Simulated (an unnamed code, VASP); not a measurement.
# Cross-check of HfSiO4 (Hafnon) between VASP and the unnamed code, part 3 of 3

Wanted: the spread between two codes on one cell, functional and k mesh. The structure shown comes from an earlier unnamed-code run, which isn't shown and may have moved the atoms alone.

VASP 6.6.1 and the unnamed code.

So far: The starting structure; the unnamed code: elastic constants, LDA; VASP: elastic constants, LDA.

## 4. Side by side

Known differences besides the potentials themselves: the data sets hold 108 valence electrons in the unnamed code (on its default PAW (the set named soft_2) files) and 76 in VASP; the cutoff is 420 eV in the unnamed code and 600 eV in VASP; VASP's log shows a relativistic correction to its local exchange, the unnamed code's none; VASP takes each elastic constant from one size of strain, the unnamed code from those that its log lists. Total energies have different zeros and are not compared.

The two programs side by side:

| quantity | unnamed code | VASP | difference |
| --- | --- | --- | --- |
| C11 (GPa) | 418.7 | 418.3 | +0.10 % |
| C22 (GPa) | 418.7 | 418.3 | +0.10 % |
| C33 (GPa) | 480.1 | 482.0 | -0.40 % |
| C12 (GPa) | 61.3 | 65.4 | -6.24 % |
| C13 (GPa) | 145.1 | 147.7 | -1.81 % |
| C23 (GPa) | 145.1 | 147.7 | -1.81 % |
| C44 (GPa) | 111.0 | 111.5 | -0.42 % |
| C55 (GPa) | 111.0 | 111.5 | -0.42 % |
| C66 (GPa) | 52.0 | 53.4 | -2.53 % |

## 5. Summary of results

```
difference in C12 (elastic constants, LDA) : -6.2 %
```

In words: The difference in C12 is -6.2 % (elastic constants, LDA), beyond the 5 % picked in this series as the mark of a large difference. The data sets hold unlike numbers of valence electrons (108 in the unnamed code and 76 in VASP), so part of the differences comes from the potentials. Such differences can come from data sets, numerical settings and the points named under the comparisons, not from the functional's error against experiment.

Run times and hardware (LDA, HfSiO4, 12 atoms, k-mesh 4×4×4), on shared hosts:

| program | run | cutoff | hardware | wall time |
| --- | --- | --- | --- | --- |
| VASP | finite displacements and strains | 600 eV | 2 MPI ranks of Intel Xeon 6975P-C (Granite Rapids) | not given |
| unnamed code | elastic constants | 420 eV | 8 threads of AMD EPYC 7B13 (Zen 3) | 60 s |

## Going back: elastic constants of a cell under stress

The input and log of the run discussed here aren't shown above.

The cell of VASP's elastic run of HfSiO4 at LDA isn't at equilibrium: it stands at a pressure of -6.7 GPa. IBRION = 6 differentiates the stress times the volume, which gives the slope of stress against strain only at zero stress. Otherwise the constants that change the volume, C11 to C33, come out too low in a compressed cell and too high in a stretched one, each by about the size of the stress along its axis, and VASP doesn't warn of it.

The slopes can be measured directly. The cell is stretched and compressed by 1 % along x, y and z, the atoms are relaxed in each of the six cells, and the stresses are differenced. Six more cells at 0.5 % test the step. Changes to INCAR:

```diff
-ISIF = 3
+ISIF = 2
-IBRION = 6
+IBRION = 2
-NFREE = 2
-POTIM = 0.015
-NSW = 1
+NSW = 40
-KPAR = 2
+KPAR = 4
+EDIFFG = -0.002
```

KPAR shares the k points among the ranks. The first run was on 2 MPI ranks of Intel Xeon 6975P-C (Granite Rapids), shared host. The new runs used another build of VASP 6.6.1, on 4 MPI ranks of AMD EPYC (Zen 4) in a virtual machine, shared host. In GPa, with Cij and Cji averaged:

| constant | first run | from ±1 % | from ±0.5 % | unnamed code |
| --- | --- | --- | --- | --- |
| C11 | 418.3 | 415.5 | 415.7 | 418.7 |
| C12 | 65.4 | 59.6 | 59.6 | 61.3 |
| C13 | 147.7 | 141.2 | 141.0 | 144.5 |
| C33 | 482.0 | 479.5 | 479.5 | 480.1 |
| mean of the nine (Voigt bulk modulus) | 226.7 | 221.6 | 221.5 | 224.2 |

Halving the strain moves no constant by more than 0.3 GPa. On average the direct constants lie 5.1 GPa below the first ones, where the pressure alone would put them 6.7 GPa below. The unnamed code's mean less VASP's goes from -2.5 to +2.6 GPa. The shear constants weren't repeated. Relaxing the cell to zero stress before an elastic run avoids the question.

[Lines on the potential files, build, host, timing and source positions are cut from VASP's logs without a mark.]

[Logs are printed without paths, hosts, clocks, repeated set-up lines and the standing remarks that a program may print on its own settings, such as how far it seeks lower states.]

[Hosts, paths, dates, database ids (printed as entryN), source tags and the programs' standing remarks are cut or masked in the printed files.]
